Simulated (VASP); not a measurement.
# Co (P6_3/mmc) in VASP: further runs

Co is run at these levels: PBEsol; tasks: single point, relaxation of cell and atoms.

Everything below comes from runs of VASP 6.6.1. Logs are shortened: lines on timing, memory, paths and dates and some standing lists are left out, and cuts for length are marked.

## Step 1: The cell of the first run

Symmetry: P6_3/mmc, No. 194, hexagonal system. The conventional cell has a = 2.414 Å, b = 2.414 Å, c = 7.859 Å, α = 90.00°, β = 90.00°, γ = 120.00°. Co (site symmetry -3m) has 12 Co at 2.41 Å within 3.2 Å. Within 3.2 Å of Co (site symmetry -6m2) lie 12 Co at 2.41 Å.

## Step 2: Single point, PBEsol

Contents of INCAR:

```
PREC = Accurate
ENCUT = 520
EDIFF = 1E-7
ISMEAR = -1
SIGMA = 0.1
LREAL = F
LASPH = T
NELM = 60
ALGO = Normal
ISIF = 2
LWAVE = F
LCHARG = T
GGA = PS
LELF = T
LVHAR = T
NBANDS = 26
```

Contents of KPOINTS:

```
regular mesh
0
Gamma
  20 20 6
```

Contents of POSCAR:

```
Co
1.0
    2.4144563129      0.0000000000      0.0000000000
   -1.2072281565      2.0909805033      0.0000000000
    0.0000000000      0.0000000000      7.8594283610
Co
4
Direct
    1.0000000000      1.0000000000      1.0000000000
    1.0000000000      1.0000000000      0.5000000000
    0.3333333333      0.6666666667      0.2500000000
    0.6666666667      0.3333333333      0.7500000000
```

Potentials or basis: VASP PAW PBE potentials, release 64 (Co).

Command:

```console
$ cat potpaw_PBE.64/Co/POTCAR > POTCAR
$ mpirun -np 1 vasp_std > vasp.out
```

OUTCAR:

```text
PREC = Accurate
   ENCUT = 520
   EDIFF = 1E-7
   ISMEAR = -1
   LREAL = F
   LASPH = T
   NELM = 60
   ISIF = 2
   GGA = PS

 ion  position               nearest neighbor table
   1  0.000  0.000  0.000-   3 2.41   4 2.41   4 2.41   3 2.41   4 2.41   3 2.41
   2  0.000  0.000  0.500-   3 2.41   4 2.41   4 2.41   3 2.41   4 2.41   3 2.41
   3  0.333  0.667  0.250-   1 2.41   2 2.41   1 2.41   2 2.41   1 2.41   2 2.41
   4  0.667  0.333  0.750-   1 2.41   2 2.41   1 2.41   2 2.41   1 2.41   2 2.41

  LATTYP: Found a hexagonal cell.
 ALAT       =     2.4144563129
 C/A-ratio  =     3.2551545120

  Lattice vectors:

 A1 = (   2.4144563129,   0.0000000000,   0.0000000000)
 A2 = (  -1.2072281565,   2.0909805033,   0.0000000000)
 A3 = (   0.0000000000,   0.0000000000,   7.8594283610)

Analysis of symmetry for initial positions (statically):
=====================================================================
 Subroutine PRICEL returns:
 Original cell was already a primitive cell.

 Routine SETGRP: Setting up the symmetry group for a
 hexagonal supercell.

 Subroutine GETGRP returns: Found 24 space group operations
 (whereof 12 operations were pure point group operations)
 out of a pool of 24 trial point group operations.

The static configuration has the point symmetry D_3d.
 The point group associated with its full space group is D_6h.

Analysis of symmetry for dynamics (positions and initial velocities):
=====================================================================
 Subroutine PRICEL returns:
 Original cell was already a primitive cell.

 Routine SETGRP: Setting up the symmetry group for a
 hexagonal supercell.

 Subroutine GETGRP returns: Found 24 space group operations
 (whereof 12 operations were pure point group operations)
 out of a pool of 24 trial point group operations.

The dynamic configuration has the point symmetry D_3d.
 The point group associated with its full space group is D_6h.

 Subroutine INISYM returns: Found 24 space group operations
 (whereof 12 operations are pure point group operations),
 and found     1 'primitive' translations

----------------------------------------------------------------------------------------

                                     Primitive cell

  volume of cell :      39.6790

  direct lattice vectors                    reciprocal lattice vectors
     2.414456313  0.000000000  0.000000000     0.414171917  0.239122268  0.000000000
    -1.207228157  2.090980503  0.000000000     0.000000000  0.478244536  0.000000000
     0.000000000  0.000000000  7.859428361     0.000000000  0.000000000  0.127235717

  length of vectors
     2.414456313  2.414456313  7.859428361     0.478244536  0.478244536  0.127235717

  position of ions in fractional coordinates (direct lattice)
     0.000000000  0.000000000  0.000000000
     0.000000000  0.000000000  0.500000000
     0.333333333  0.666666667  0.250000000
     0.666666667  0.333333333  0.750000000

  ion indices of the primitive-cell ions
   primitive index   ion index
                 1           1
                 2           2
                 3           3
                 4           4

----------------------------------------------------------------------------------------

 KPOINTS: regular mesh

Automatic generation of k-mesh.
 Grid dimensions read from file:
 generate k-points for:   20   20    6

 Generating k-lattice:

  Cartesian coordinates                     Fractional coordinates (reciprocal lattice)
     0.020708596  0.011956113  0.000000000     0.050000000  0.000000000  0.000000000
     0.000000000  0.023912227  0.000000000     0.000000000  0.050000000  0.000000000
     0.000000000  0.000000000  0.021205953     0.000000000  0.000000000  0.166666667

  Length of vectors
     0.023912227  0.023912227  0.021205953

  Shift w.r.t. Gamma in fractional coordinates (k-lattice)
     0.000000000  0.000000000  0.000000000

 Subroutine IBZKPT returns following result:
 ===========================================

 Found    176 irreducible k-points:

 Following reciprocal coordinates:
            Coordinates               Weight
  0.000000  0.000000  0.000000      1.000000
  0.050000  0.000000  0.000000      6.000000
  0.100000  0.000000  0.000000      6.000000
  0.150000 -0.000000  0.000000      6.000000
  0.200000  0.000000  0.000000      6.000000
  0.250000  0.000000  0.000000      6.000000
[... 16 lines left out ...]
  0.200000  0.100000  0.000000     12.000000
  0.250000  0.100000  0.000000     12.000000
 [... further k-points ...]
   k-points           NKPTS =    176   k-points in BZ     NKDIM =    176   number of bands    NBANDS=     26
   number of dos      NEDOS =    301   number of ions     NIONS =      4
   total plane-waves  NPLWV =  19440
   dimension x,y,z NGX =    18 NGY =   18 NGZ =   60
   dimension x,y,z NGXF=    36 NGYF=   36 NGZF=  120
   ions per type =               4
   NGX,Y,Z   is equivalent  to a cutoff of  12.39, 12.39, 12.69 a.u.
   NGXF,Y,Z  is equivalent  to a cutoff of  24.79, 24.79, 25.38 a.u.
 SYSTEM =  unknown system
   PREC   = accura    normal or accurate (medium, high low for compatibility)
   ISTART =      0    job   : 0-new  1-cont  2-samecut
   ICHARG =      2    charge: 1-file 2-atom 10-const
   ISPIN  =      1    spin polarized calculation?
   LNONCOLLINEAR =      F non collinear calculations
   LSORBIT =      F    spin-orbit coupling
   LASPH  =      T    aspherical Exc in radial PAW
   ENCUT  =  520.0 eV  38.22 Ry    6.18 a.u.   4.49  4.49 14.61*2*pi/ulx,y,z
   NELM   =     60;   NELMIN=  2; NELMDL= -5     # of ELM steps
   EDIFF  = 0.1E-06   stopping-criterion for ELM
   LREAL  =      F    real-space projection
   EDIFFG = 0.1E-05   stopping-criterion for IOM
   NSW    =      0    number of steps for IOM
   IBRION =     -1    ionic relax: 0-MD 1-quasi-New 2-CG
   NFREE  =      0    steps in history (QN), initial steepest desc. (CG)
   ISIF   =      2    stress and relaxation
   ISYM   =      2    0-nonsym 1-usesym 2-fastsym
   POTIM  = 0.5000    time-step for ionic-motion
   TEBEG  =    0.0;   TEEND  =   0.0 temperature during run
   PSTRESS=    0.0 pullay stress
   NELECT =      36.0000    total number of electrons
   NUPDOWN=      -1.0000    fix difference up-down
   EMIN   =  10.00;   EMAX   =-10.00  energy-range for DOS
   EFERMI =   0.00;   METHOD = LEGACY
   ISMEAR =    -1;   SIGMA  =   0.10  broadening in eV -4-tet -1-fermi 0-gaus
   EFERMI_NEDOS =   21; number of points for ismear=-14 and -15
   IALGO  =     38    algorithm
   IMIX   =      4    mixing-type and parameters
     AMIX     =   0.40;   BMIX     =  1.00
     AMIX_MAG =   1.60;   BMIX_MAG =  1.00
  volume/ion in A,a.u.               =       9.92        66.94
  Fermi-wavevector in a.u.,A,eV,Ry     =   1.584853  2.994937 34.174543  2.511758
  Thomas-Fermi vector in A             =   2.684407
   LORBIT       =      0    0 simple, 1 ext, 2 COOP (PROOUT), +10 PAW based schemes
   GGA     = PS    functional components
   LHFCALC =     F    Hartree Fock is set to
   AEXX    =    0.0000 exact exchange contribution
   IVDW    =     0    specifies the selected vdW correction
   LEPSILON=     F    determine dielectric tensor
   LRPA    =     F    only Hartree local field effects (RPA)
 non-spin polarized calculation
  energy-cutoff  :      520.00
  volume of cell :       39.68
 maximum number of plane-waves:      1091
 NGX is ok and might be reduce to    18
   NGX =  9   NGY =  9   NGZ = 29

 number of electron      36.0000002 magnetization

 Free energy of the ion-electron system (eV)
  ---------------------------------------------------
  ext. energy  EPLUGINS =         0.00000000
  ---------------------------------------------------
  free energy    TOTEN  =       -30.45456711 eV

  energy without entropy =      -30.15008795  energy(sigma->0) =      -30.30232753

 E-fermi :  11.3437     XC(G=0): -14.1372

 val. band max:       11.3418138006   @ k =   0.3000   0.1000   0.0000
 cond. band min:      11.3454895582   @ k =   0.2000   0.1000   0.1667
 fundamental gap:      0.0036757576
 Fermi energy:        11.3437080089

 k-point     1 :       0.0000    0.0000    0.0000
  band No.  band energies     occupation
      1       1.9097      2.00000
      2       4.3029      2.00000
      3       4.3055      2.00000
      4       6.2036      2.00000
      5       8.8119      2.00000
      6       8.8256      2.00000
[... 18 lines left out ...]
     25      18.8882      0.00000
     26      27.4384      0.00000

 k-point     2 :       0.0500    0.0000    0.0000
  band No.  band energies     occupation
      1       2.0047      2.00000
      2       4.3848      2.00000
      3       4.3876      2.00000
      4       6.2686      2.00000
      5       8.7422      2.00000
      6       8.7918      2.00000
[... 18 lines left out ...]
     25      18.8964      0.00000
     26      27.5238      0.00000

 k-point     3 :       0.1000    0.0000    0.0000
  band No.  band energies     occupation
      1       2.2861      2.00000
      2       4.6230      2.00000
      3       4.6262      2.00000
      4       6.4540      2.00000
      5       8.5781      2.00000
      6       8.7020      2.00000
[... 18 lines left out ...]
     25      18.9244      0.00000
     26      27.6946      0.00000

 k-point     4 :       0.1500   -0.0000    0.0000
  band No.  band energies     occupation
      1       2.7426      2.00000
      2       4.9917      2.00000
      3       4.9957      2.00000
      4       6.7285      2.00000
      5       8.3862      2.00000
      6       8.5736      2.00000
[... 18 lines left out ...]
     25      18.9802      0.00000
     26      27.9988      0.00000
[... 496 lines left out ...]
      1       3.6099      2.00000
      2       5.6287      2.00000
      3       5.6335      2.00000
      4       7.1752      2.00000
      5       8.1544      2.00000
      6       8.2998      2.00000
[... 18 lines left out ...]
     25      19.1404      0.00000
     26      27.4777      0.00000

 k-point    23 :       0.2000    0.1000    0.0000
  band No.  band energies     occupation
      1       4.3252      2.00000
      2       6.0471      2.00000
      3       6.0517      2.00000
      4       7.3880      2.00000
      5       7.9870      2.00000
      6       8.0843      2.00000
[... 18 lines left out ...]
     25      19.3077      0.00000
     26      25.2735      0.00000

 k-point    24 :       0.2500    0.1000    0.0000
  band No.  band energies     occupation
      1       5.0948      2.00000
      2       6.3483      2.00000
      3       6.3550      2.00000
      4       7.3961      2.00000
      5       7.7725      2.00000
      6       8.1070      2.00000
[... 18 lines left out ...]
     25      19.4645      0.00000
     26      23.2470      0.00000

 [... further k-points ...]
[... 5 lines left out ...]
  --------------------------------------------------------------------------------------
  -------------------------------------------------------------------------------------
  Total       -0.2584336     -0.2584336     -0.2647190      0.0000000     -0.0000000     -0.0000000
  in kB      -10.4351630    -10.4351630    -10.6889598      0.0000000     -0.0000000     -0.0000000
  external PRESSURE =     -10.5197620 kB  Pullay stress =       0.0000000 kB

 VOLUME and BASIS-vectors are now :
 -----------------------------------------------------------------------------
  energy-cutoff  :      520.00
  volume of cell :       39.68
      direct lattice vectors                 reciprocal lattice vectors
     2.414456313  0.000000000  0.000000000     0.414171917  0.239122268  0.000000000
    -1.207228157  2.090980503  0.000000000     0.000000000  0.478244536  0.000000000
     0.000000000  0.000000000  7.859428361     0.000000000  0.000000000  0.127235717

 POSITION                                       TOTAL-FORCE (eV/Angst)
 -----------------------------------------------------------------------------------
      0.00000      0.00000      0.00000        -0.000000      0.000000      0.000000
      0.00000      0.00000      3.92971        -0.000000      0.000000      0.000000
     -0.00000      1.39399      1.96486         0.000000      0.000000     -0.000000
      1.20723      0.69699      5.89457        -0.000000      0.000000      0.000000
 -----------------------------------------------------------------------------------
    total drift:                                0.000000     -0.000000      0.000000

  FREE ENERGIE OF THE ION-ELECTRON SYSTEM (eV)
  ---------------------------------------------------
  free  energy   TOTEN  =       -30.4545671142 eV

  energy  without entropy=      -30.1500879479  energy(sigma->0) =      -30.30232753
```

Run time: 3 min. Hardware: 1 thread of Intel Xeon Platinum 8488C (Sapphire Rapids), shared host; peak memory 0.25 GiB.

What came out:

* Free energy: -30.4546 eV
* Pressure: -1.1 GPa
* Band gap on the k mesh: zero (bands 18 and 19 overlap by 1.21 eV)

Caveat: the PAW data sets were made with another functional, which shifts forces and pressure a little; the run has no spin polarisation. Spin polarisation is off, so any magnetic state and its effect on volume and gap are missing.

## Step 3: Relaxation of cell and atoms, PBEsol

This run uses another cell than the first one, of 11.07 Å³/atom.

Contents of INCAR:

```
SYSTEM = Co
PREC = Accurate ; ENCUT = 600
EDIFF = 1E-6 ; ISMEAR = -1
SIGMA = 0.1 ; LREAL = .False.
LASPH = .True. ; NELM = 60
ALGO = Normal ; ISIF = 3
LWAVE = .False. ; LCHARG = .False.
GGA = PS ; IBRION = 2
NSW = 80 ; EDIFFG = -0.01
```

Contents of KPOINTS:

```
Automatic mesh
0
Gamma
  14 14 4
  0 0 0
```

Contents of POSCAR:

```
Co
1.0
    2.5018845205      0.0000000000      0.0000000000
   -1.2509422603      2.1666955521      0.0000000000
    0.0000000000      0.0000000000      8.1711548441
Co
4
Direct
    0.0000000000      0.0000000000      0.0000000000
    0.0000000000      0.0000000000      0.5000000000
    0.3333333333      0.6666666667      0.2500000000
    0.6666666667      0.3333333333      0.7500000000
```

Potentials or basis: VASP PAW PBE potentials, release 64 (Co).

Command:

```console
$ cat potpaw_PBE.64/Co/POTCAR > POTCAR
$ mpirun -np 1 vasp_std > vasp.out
```

Run time: 6.7 min. Hardware: 1 thread of Intel Xeon Platinum 8488C (Sapphire Rapids), shared host; peak memory 0.22 GiB.

It converged, with:

```yaml
Free_energy: -30.4537 eV
Relaxed_volume: 9.88 Å³/atom
Relaxed_cell: a = 2.411 Å, b = 2.411 Å, c = 7.848 Å, α = 90.00°, β = 90.00°, γ = 120.00°
Space_group_after_relaxing_to_0.1_Å: P6_3/mmc (No. 194)
Energy_gained_by_relaxing: 102.3 meV/atom
Ionic_steps: 8
Pressure_after_relaxing: 0.1 GPa
```

The path:
```csv
step,energy change (eV),largest force (eV/Å),pressure (GPa),volume (Å³)
1,0.0000,0.0000,-24.56,44.29
2,0.3987,0.0000,56.65,34.28
3,-0.4086,0.0000,-0.94,39.67
4,-0.4091,0.0000,-0.18,39.56
5,-0.4091,0.0000,0.48,39.47
6,-0.4089,0.0000,-0.73,39.62
7,-0.4092,0.0000,-0.09,39.53
8,-0.4092,0.0000,0.07,39.52
```

Final structure:
```cif
data_structure
_symmetry_space_group_name_H-M 'P 1'
_symmetry_Int_Tables_number 1
_cell_length_a 2.4114
_cell_length_b 2.4114
_cell_length_c 7.8481
_cell_angle_alpha 90.000
_cell_angle_beta 90.000
_cell_angle_gamma 120.000
_cell_volume 39.52
loop_
_atom_site_label
_atom_site_type_symbol
_atom_site_fract_x
_atom_site_fract_y
_atom_site_fract_z
_atom_site_occupancy
Co1 Co 0.00000 0.00000 0.00000 1
Co2 Co 0.00000 0.00000 0.50000 1
Co3 Co 0.33333 0.66667 0.25000 1
Co4 Co 0.66667 0.33333 0.75000 1
```

Levels at points of the mesh, in eV from the Fermi level:
```tsv
k point	band 15	band 16	band 17	band 18	band 19	band 20	band 21	band 22
(0.00, 0.00, 0.00)	-1.74	-0.90	-0.90	-0.50	-0.50	-0.20	-0.20	-0.20
(0.50, 0.00, 0.00)	0.35	0.38	0.41	0.46	0.51	0.52	0.54	1.62
(0.00, 0.00, 0.50)	-1.71	-1.71	-0.70	-0.70	-0.70	-0.70	0.07	0.07
(0.50, 0.00, 0.50)	-0.04	-0.04	0.37	0.37	0.50	0.50	1.97	1.97
```

Caveat: the highest band isn't always empty, so the run may have too few bands; the PAW data sets were made with another functional, which shifts forces and pressure a little; the run has no spin polarisation. Spin polarisation is off, so any magnetic state and its effect on volume and gap are missing.

Follow-up:

The output of one of the VASP runs behind these results (Co, PBEsol, 14×14×4 mesh) holds a warning:

```
Your highest band is occupied at some k-points! Unless you are
performing a calculation for an insulator or semiconductor, without
unoccupied bands, you have included TOO FEW BANDS!! Please increase
the parameter NBANDS in file INCAR to ensure that the highest band
is unoccupied at all k-points. It is always recommended to include
a few unoccupied bands to accelerate the convergence of
molecular-dynamics runs (even for insulators or semiconductors),
since the presence of unoccupied bands improves wavefunction
prediction and helps to suppress 'band-crossings'.
```

With 22 bands the highest one wasn't always empty. A run without an empty band can't tell whether further states should be occupied, and if they should, its results are off.

The run was repeated with this line in the INCAR, all else as before:

```
NBANDS = 31
```

The warning no longer appears.

|  | first run | second run |
| --- | --- | --- |
| energy per atom, σ → 0 (eV) | -7.5756 | -7.5755 |
| relaxed volume per atom (Å³) | 9.88 | 9.88 |
| relaxed length of the first cell vector (Å) | 2.411 | 2.411 |
| relaxed length of the third cell vector (Å) | 7.848 | 7.849 |

Here the values hardly move, which could only be known by checking.

Both runs used VASP 6.6.1, the later one in a build with local bug fixes. The second took 246 s on one core of an Intel Xeon 6975P-C, on a shared host.
